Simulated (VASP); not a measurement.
# SnSe2 in VASP: a series of runs

SnSe2 is run at these levels: PBE; tasks: vibrations by perturbation theory, single point.

Everything below comes from runs of VASP 6.6.1. Logs are shortened: lines on timing, memory, paths and dates and some standing lists are left out, and cuts for length are marked.

### 1 The cell of the first run

The cell holds a sheet with vacuum, 3 atoms: a = 3.868 Å, b = 3.868 Å, c = 29.937 Å, α = 90.00°, β = 90.00°, γ = 120.00°.

### 2 Vibrations by perturbation theory, PBE

Input file INCAR:

```
ALGO = Normal
DIPOL = 0.5 0.5 0.301
EDIFF = 1E-8
ENCUT = 520
GGA = PE
IBRION = 8
IDIPOL = 3
ISIF = 2
ISMEAR = 0
LASPH = True
LCHARG = False
LDIPOL = True
LREAL = False
LWAVE = False
NELM = 100
NSW = 1
PREC = Accurate
SIGMA = 0.01
```

Input file KPOINTS:

```
k-points
0
Gamma
  12 12 1
```

Input file POSCAR:

```
SnSe2
1.0
    3.8683673577     -0.0000002887      0.0000000000
   -1.9341834288      3.3501045473      0.0000000000
    0.0000000000      0.0000000000     29.9370000000
Sn Se
1 2
Direct
    0.0000000000      0.0000000000      0.3006310000
    0.6666666667      0.3333333333      0.3539143596
    0.3333333333      0.6666666667      0.2473476404
```

Potentials or basis: VASP PAW PBE potentials, release 64 (Sn_d, Se).

Started as:

```bash
$ cat potpaw_PBE.64/Sn_d/POTCAR potpaw_PBE.64/Se/POTCAR > POTCAR
$ mpirun -np 1 vasp_std > vasp.out
```

OUTCAR:

```text
EDIFF = 1E-8
   ENCUT = 520
   GGA = PE
   IBRION = 8
   ISIF = 2
   ISMEAR = 0
   LASPH = True
   LREAL = False
   NELM = 100
   NSW = 1
   PREC = Accurate

 ion  position               nearest neighbor table
   1  0.000  0.000  0.301-   2 2.74   3 2.74   2 2.74   3 2.74   2 2.74   3 2.74
   2  0.667  0.333  0.354-   1 2.74   1 2.74   1 2.74
   3  0.333  0.667  0.247-   1 2.74   1 2.74   1 2.74

  LATTYP: Found a hexagonal cell.
 ALAT       =     3.8683673577
 C/A-ratio  =     7.7389237453

  Lattice vectors:

 A1 = (   3.8683673577,  -0.0000002887,   0.0000000000)
 A2 = (  -1.9341834288,   3.3501045473,   0.0000000000)
 A3 = (   0.0000000000,   0.0000000000,  29.9370000000)

Analysis of symmetry for initial positions (statically):
=====================================================================
 Subroutine PRICEL returns:
 Original cell was already a primitive cell.

 Routine SETGRP: Setting up the symmetry group for a
 hexagonal supercell.

 Subroutine GETGRP returns: Found 12 space group operations
 (whereof  6 operations were pure point group operations)
 out of a pool of 24 trial point group operations.

The static configuration has the point symmetry C_3v.
 The point group associated with its full space group is D_3d.

Analysis of symmetry for dynamics (positions and initial velocities):
=====================================================================
 Subroutine PRICEL returns:
 Original cell was already a primitive cell.

 Routine SETGRP: Setting up the symmetry group for a
 hexagonal supercell.

 Subroutine GETGRP returns: Found 12 space group operations
 (whereof  6 operations were pure point group operations)
 out of a pool of 24 trial point group operations.

The dynamic configuration has the point symmetry C_3v.
[... 558 lines left out ...]

 POSITION                                       TOTAL-FORCE (eV/Angst)
 -----------------------------------------------------------------------------------
      0.00000      0.00000      8.99999         0.000000      0.000000      0.000000
      1.93418      1.11670     10.59513        -0.000000      0.000000      0.012786
      0.00000      2.23340      7.40485         0.000000     -0.000000     -0.012786
 -----------------------------------------------------------------------------------
    total drift:                                0.000000      0.000000      0.000098

  FREE ENERGIE OF THE ION-ELECTRON SYSTEM (eV)
  ---------------------------------------------------
  free  energy   TOTEN  =       -11.8638354775 eV

  energy  without entropy=      -11.8638354775  energy(sigma->0) =      -11.86383548

[... ionic steps 2 to 3 ...]

--------------------------------------- Ionic step        4  -------------------------------------------

------------------------ aborting loop because EDIFF is reached ----------------------------------------
[... 11 lines left out ...]
[... ionic steps 8 to 8 ...]

--------------------------------------- Ionic step        9  -------------------------------------------

 Free energy of the ion-electron system (eV)
  ---------------------------------------------------
  ---------------------------------------------------
  free energy    TOTEN  =        -0.10646271 eV

  energy without entropy =       -0.10646271

------------------------ aborting loop because EDIFF is reached ----------------------------------------

 INTERNAL STRAIN TENSOR  FOR ION    2  DIRECTION 3   (eV/Angst):
 -----------------------------------------------------------------------------
    -8.03723 -0.00000 -0.00000
    -0.00000 -8.03723  0.00000
     0.00000  0.00000-16.74721

 INTERNAL STRAIN TENSOR FOR ION    3 for displacements in x,y,z  (eV/Angst):
          X           Y           Z          XY          YZ          ZX
  --------------------------------------------------------------------------------
  x     0.00000    -0.00000    -0.00000     0.43902     0.00000     5.55250
  y     0.43902    -0.43902     0.00000    -0.00000     4.30330     0.00000
  z     8.03723     8.03723    16.74721     0.00000     0.00000     0.00000

 SECOND DERIVATIVES (NOT SYMMETRIZED)
 ------------------------------------
               1X          1Y          1Z          2X          2Y          2Z          3X          3Y          3Z
  1X    -4.720701   -0.000000    0.000000    2.360351    0.000000    0.000000    2.360351    0.000000    0.000000
  1Y    -0.000000   -4.720701    0.000000    0.000000    2.360351    0.000000    0.000000    2.360351    0.000000
  1Z    -0.000000   -0.000000   -9.730200    0.000000   -0.000000    4.865100    0.000000   -0.000000    4.865100
  2X     2.367542    0.000000   -0.000000   -2.776969   -0.000000    0.000000    0.409427    0.000000    0.000000
  2Y     0.000000    2.367542    0.000000   -0.000000   -2.776969   -0.000000    0.000000    0.409427    0.000000
  2Z     0.000000    0.000000   10.151230    0.000000    0.000000   -9.639658   -0.000000    0.000000   -0.511572
  3X     2.367542    0.000000   -0.000000    0.409427    0.000000    0.000000   -2.776969   -0.000000    0.000000
  3Y     0.000000    2.367542    0.000000    0.000000    0.409427    0.000000   -0.000000   -2.776969   -0.000000
  3Z     0.000000    0.000000   10.151230   -0.000000    0.000000   -0.511572    0.000000    0.000000   -9.639658

 Eigenvectors and eigenvalues of the dynamical matrix
 ----------------------------------------------------

   1 f  =    7.288953 THz    45.797842 2PiTHz  243.133300 cm-1    30.144674 meV
             X         Y         Z           dx          dy          dz
      0.000000  0.000000  8.999990     0.000000   -0.000000   -0.629368
      1.934184  1.116701 10.595134     0.000000   -0.000000    0.549498
      0.000000  2.233403  7.404846    -0.000000    0.000000    0.549498
[... 43 lines left out ...]
   9 f/i=    1.294529 THz     8.133769 2PiTHz   43.180855 cm-1     5.353741 meV
             X         Y         Z           dx          dy          dz
      0.000000  0.000000  8.999990     0.000000   -0.000000    0.777107
      1.934184  1.116701 10.595134     0.000000   -0.000000    0.445030
      0.000000  2.233403  7.404846     0.000000   -0.000000    0.445030

--------------------------------------------------------------------------------------------------------

 ELASTIC MODULI CONTR FROM IONIC RELAXATION (kBar)
 Direction    XX          YY          ZZ          XY          YZ          ZX
 --------------------------------------------------------------------------------
 XX         -58.9489    -57.9497   -121.7911     -0.0000     -4.8970     -0.0000
 YY         -57.9497    -58.9489   -121.7911     -0.0000      4.8970      0.0000
 ZZ        -121.7911   -121.7911   -253.7764     -0.0000     -0.0000     -0.0000
 XY          -0.0000     -0.0000     -0.0000     -0.4996      0.0000     -6.3186
 YZ          -4.8970      4.8970     -0.0000      0.0000    -48.0010     -0.0000
 ZX          -0.0000      0.0000     -0.0000     -6.3186     -0.0000    -79.9142
 --------------------------------------------------------------------------------

 vacuum level on the upper side and lower side of the slab         1.994         1.994
```

OSZICAR:

```text
N       E                     dE             d eps       ncg     rms          rms(c)
DAV:   1     0.181115577241E+03    0.18112E+03   -0.10399E+04   798   0.114E+03
DAV:   2     0.935695060677E+01   -0.17176E+03   -0.16928E+03   887   0.237E+02
DAV:   3    -0.115326638832E+02   -0.20890E+02   -0.20861E+02   776   0.952E+01
[... 105 lines left out ...]
RMM:  20    -0.106462512366E+00   -0.67880E-07   -0.16257E-08  1197   0.137E-05    0.105E-06
RMM:  21    -0.106462608898E+00   -0.96532E-07   -0.10148E-08  1163   0.117E-05    0.609E-07
RMM:  22    -0.106462668144E+00   -0.59246E-07   -0.55667E-09  1093   0.941E-06    0.337E-07
RMM:  23    -0.106462711102E+00   -0.42957E-07   -0.63843E-09  1110   0.906E-06    0.148E-07
RMM:  24    -0.106462710014E+00    0.10874E-08   -0.69554E-09   642   0.675E-06    0.637E-08
 Linear response finished
```

stdout:

```text
POSCAR found type information on POSCAR SnSe
 POSCAR found :  2 types and       3 ions
 scaLAPACK will be used
 LDA part: xc-table for (Slater+PW92), standard interpolation
 POSCAR, INCAR and KPOINTS ok, starting setup
 FFT: planning ... GRIDC
 FFT: planning ... GRID_SOFT
 FFT: planning ... GRID
 WAVECAR not read
 entering main loop
 Linear response reoptimize wavefunctions to high precision
 Linear response DOF=           4
 Linear response progress:
 first order change of Fermi-energy  -0.11046E-03
 force on displaced ion       1 direction 1 :  -4.721   0.000   0.000
 Linear response progress:
 first order change of Fermi-energy   0.24253E+00
 force on displaced ion       1 direction 3 :   0.000  -0.000  -9.730
 Linear response progress:
 first order change of Fermi-energy   0.50105E-04
 force on displaced ion       2 direction 1 :  -2.777  -0.000  -0.000
 Linear response progress:
 first order change of Fermi-energy  -0.72480E+01
 force on displaced ion       2 direction 3 :  -0.000   0.000  -9.640
 Linear response finished
```

It took 23 min on 1 thread of Intel Xeon 6975P-C (Granite Rapids), shared host; peak memory 1.4 GiB.

What came out:

```yaml
Highest_phonon_frequency_at_Γ_LO-TO_splitting_left_out: 243 cm⁻¹
Most_unstable_mode: 43i cm⁻¹
```

Phonon frequencies in cm⁻¹ (negative: imaginary):
```csv
q point,frequencies
"(0.000, 0.000, 0.000)",-43 0 0 105 105 138 138 177 243
```

Caveat: some modes are imaginary; spin-orbit coupling is left out, which moves the levels of the heavy elements.

### 3 Single point, PBE

Input file POSCAR:

```
SnSe2
1.0
    3.8686268500     -0.0000002887      0.0000000000
   -1.9343131750      3.3503292742      0.0000000000
    0.0000000000      0.0000000000     29.9370000000
Sn Se
1 2
Direct
    0.0000000000      0.0000000000      0.3006310000
    0.6666666667      0.3333333333      0.3539320000
    0.3333333333      0.6666666667      0.2473300000
```

Input file INCAR.step1:

```
SYSTEM = SnSe2
PREC = Accurate
ENCUT = 520
EDIFF = 1E-6
ISMEAR = 0
SIGMA = 0.02
LREAL = .FALSE.
LASPH = .TRUE.
NELM = 60
ALGO = Normal
ISIF = 2
LWAVE = .FALSE.
LCHARG = .TRUE.
LDIPOL = .TRUE.
IDIPOL = 3
DIPOL = 0.5 0.5 0.301
GGA = PE
NBANDS = 20
```

Input file KPOINTS.step1:

```
regular mesh
0
G
  12 12 1
  0 0 0
```

Input file INCAR.step2:

```
SYSTEM = SnSe2
PREC = Accurate
ENCUT = 520
EDIFF = 1E-6
ISMEAR = -5
SIGMA = 0.02
LREAL = .FALSE.
LASPH = .TRUE.
NELM = 60
ALGO = Normal
ISIF = 2
LWAVE = .FALSE.
LCHARG = .FALSE.
LDIPOL = .TRUE.
IDIPOL = 3
DIPOL = 0.5 0.5 0.301
GGA = PE
LORBIT = 11
NBANDS = 20
NEDOS = 2001
ICHARG = 11
```

Input file KPOINTS.step2:

```
regular mesh
0
G
  18 18 1
  0 0 0
```

Potentials or basis: VASP PAW PBE potentials, release 64 (Sn_d, Se).

Started as:

```bash
$ cat potpaw_PBE.64/Sn_d/POTCAR potpaw_PBE.64/Se/POTCAR > POTCAR
$ cp INCAR.step1 INCAR
$ cp KPOINTS.step1 KPOINTS
$ mpirun -np 1 vasp_std > vasp.out
$ cp INCAR.step2 INCAR
$ cp KPOINTS.step2 KPOINTS
$ mpirun -np 1 vasp_std > vasp.out
```

OUTCAR:

```text
SYSTEM = SnSe2
   PREC = Accurate
   ENCUT = 520
   EDIFF = 1E-6
   ISMEAR = -5
   LREAL = .FALSE.
   LASPH = .TRUE.
   NELM = 60
   ISIF = 2
   GGA = PE
   LORBIT = 11
   ICHARG = 11

 ion  position               nearest neighbor table
   1  0.000  0.000  0.301-   2 2.74   3 2.74   2 2.74   2 2.74   3 2.74   3 2.74
   2  0.667  0.333  0.354-   1 2.74   1 2.74   1 2.74
   3  0.333  0.667  0.247-   1 2.74   1 2.74   1 2.74

  LATTYP: Found a hexagonal cell.
 ALAT       =     3.8686268500
 C/A-ratio  =     7.7384046487

  Lattice vectors:

 A1 = (   3.8686268500,  -0.0000002887,   0.0000000000)
 A2 = (  -1.9343131750,   3.3503292742,   0.0000000000)
 A3 = (   0.0000000000,   0.0000000000,  29.9370000000)

Analysis of symmetry for initial positions (statically):
=====================================================================
 Subroutine PRICEL returns:
 Original cell was already a primitive cell.

 Routine SETGRP: Setting up the symmetry group for a
 hexagonal supercell.

[... 185 lines left out ...]
      3     -25.1168      2.00000
      4     -25.1093      2.00000
      5     -25.1093      2.00000
      6     -17.3668      2.00000
[... 541 lines left out ...]
     19       4.0152      0.00000
     20       4.4393      0.00000

 [... further k-points ...]

------------------------ aborting loop because EDIFF is reached ----------------------------------------

 vacuum level on the upper side and lower side of the slab       (xc-potential included)        -0.006        -0.006

  FORCE on cell =-STRESS in cart. coord.  units (eV):
  Direction    XX          YY          ZZ          XY          YZ          ZX
  --------------------------------------------------------------------------------------
  -------------------------------------------------------------------------------------
  Total        0.0089361      0.0089361      0.0136530     -0.0000000      0.0000000     -0.0000000
  in kB        0.0368984      0.0368984      0.0563749     -0.0000000      0.0000000     -0.0000000
  external PRESSURE =       0.0433906 kB  Pullay stress =       0.0000000 kB

 VOLUME and BASIS-vectors are now :
 -----------------------------------------------------------------------------
  energy-cutoff  :      520.00
  volume of cell :      388.02
      direct lattice vectors                 reciprocal lattice vectors
     3.868626850 -0.000000289  0.000000000     0.258489661  0.149239050  0.000000000
    -1.934313175  3.350329274  0.000000000     0.000000022  0.298478138  0.000000000
     0.000000000  0.000000000 29.937000000     0.000000000  0.000000000  0.033403481

 POSITION                                       TOTAL-FORCE (eV/Angst)
 -----------------------------------------------------------------------------------
      0.00000      0.00000      8.99999        -0.000000      0.000000     -0.000000
      1.93431      1.11678     10.59566         0.000000     -0.000000      0.007839
      0.00000      2.23355      7.40432        -0.000000      0.000000     -0.007839
 -----------------------------------------------------------------------------------
    total drift:                                0.000000      0.000000      0.000128

  FREE ENERGIE OF THE ION-ELECTRON SYSTEM (eV)
  ---------------------------------------------------
  free  energy   TOTEN  =       -11.8635208896 eV

  energy  without entropy=      -11.8635208896  energy(sigma->0) =      -11.86352089

 vacuum level on the upper side and lower side of the slab         2.002         2.002

 total charge

# of ion       s       p       d       tot
------------------------------------------
    1        1.060   0.985  10.085  12.130
    2        1.483   2.297   0.023   3.803
    3        1.483   2.297   0.023   3.803
--------------------------------------------------
tot          4.025   5.580  10.132  19.737
```

OSZICAR.step1:

```text
N       E                     dE             d eps       ncg     rms          rms(c)
DAV:   1     0.176547343745E+03    0.17655E+03   -0.10240E+04   912   0.961E+02
DAV:   2     0.101781096989E+02   -0.16637E+03   -0.16164E+03   996   0.206E+02
DAV:   3    -0.115036720780E+02   -0.21682E+02   -0.21603E+02   972   0.851E+01
[... 12 lines left out ...]
DAV:  16    -0.118638380547E+02   -0.12851E-04   -0.20285E-07   796   0.285E-03    0.100E-03
DAV:  17    -0.118638422932E+02   -0.42385E-05   -0.95311E-08   836   0.111E-03    0.961E-04
DAV:  18    -0.118638455762E+02   -0.32830E-05   -0.67575E-08   824   0.152E-03    0.244E-04
DAV:  19    -0.118638468468E+02   -0.12706E-05   -0.25492E-08   848   0.605E-04    0.267E-04
DAV:  20    -0.118638476829E+02   -0.83607E-06   -0.58635E-09   756   0.300E-04
   1 F= -.11863848E+02 E0= -.11863848E+02  d E =-.145616E-37
```

Wall time 5.8 min (1 thread of Intel Xeon Platinum 8124M at 3.00GHz (Skylake/Cascade Lake), shared host); peak memory 0.61 GiB.

What came out:

```
Valence electrons inside the program's atomic spheres : Sn 12.13; Se 3.80
```

Levels at points of the mesh, in eV from the valence-band top:
| k point | band 10 | band 11 | band 12 | band 13 | band 14 | band 15 | band 16 | band 17 |
| --- | --- | --- | --- | --- | --- | --- | --- | --- |
| (0.00, 0.00, 0.00) | -0.46 | -0.46 | -0.08 | -0.08 | 1.50 | 3.05 | 4.57 | 4.57 |
| (0.50, 0.00, 0.00) | -2.20 | -2.15 | -0.66 | -0.31 | 0.78 | 4.08 | 5.43 | 5.71 |

Caveat: spin-orbit coupling is left out, which moves the levels of the heavy elements.

A second look at the settings:

There is a fault in the input of one of the VASP runs behind these results (SnSe2, PBE, 12×12×1 mesh). The input combines linear response with the dipole correction (LDIPOL). VASP 6.6.1 accepts that, but its response along the slab's normal is then wrong, which can show as a false mode. The response step should run without the correction, or use finite differences.

The run was repeated with DIPOL, IDIPOL and LDIPOL removed from the response step, and nothing else changed.

|  | first run | second run |
| --- | --- | --- |
| lowest mode of the calculated cell (cm⁻¹) | -43 | 0 |
| highest mode of the calculated cell (cm⁻¹) | 243 | 248 |

A negative frequency stands for an imaginary one. With the change the lowest mode rises by 43 cm⁻¹. As far as this setting goes, the second run's values are the better ones. The other settings and the input cell are as before, and weren't tested.

Both runs used VASP 6.6.1, the later one in a build with local bug fixes that don't change this comparison. The second took 22 min on one core of an Intel Xeon 6975P-C, on a shared host.
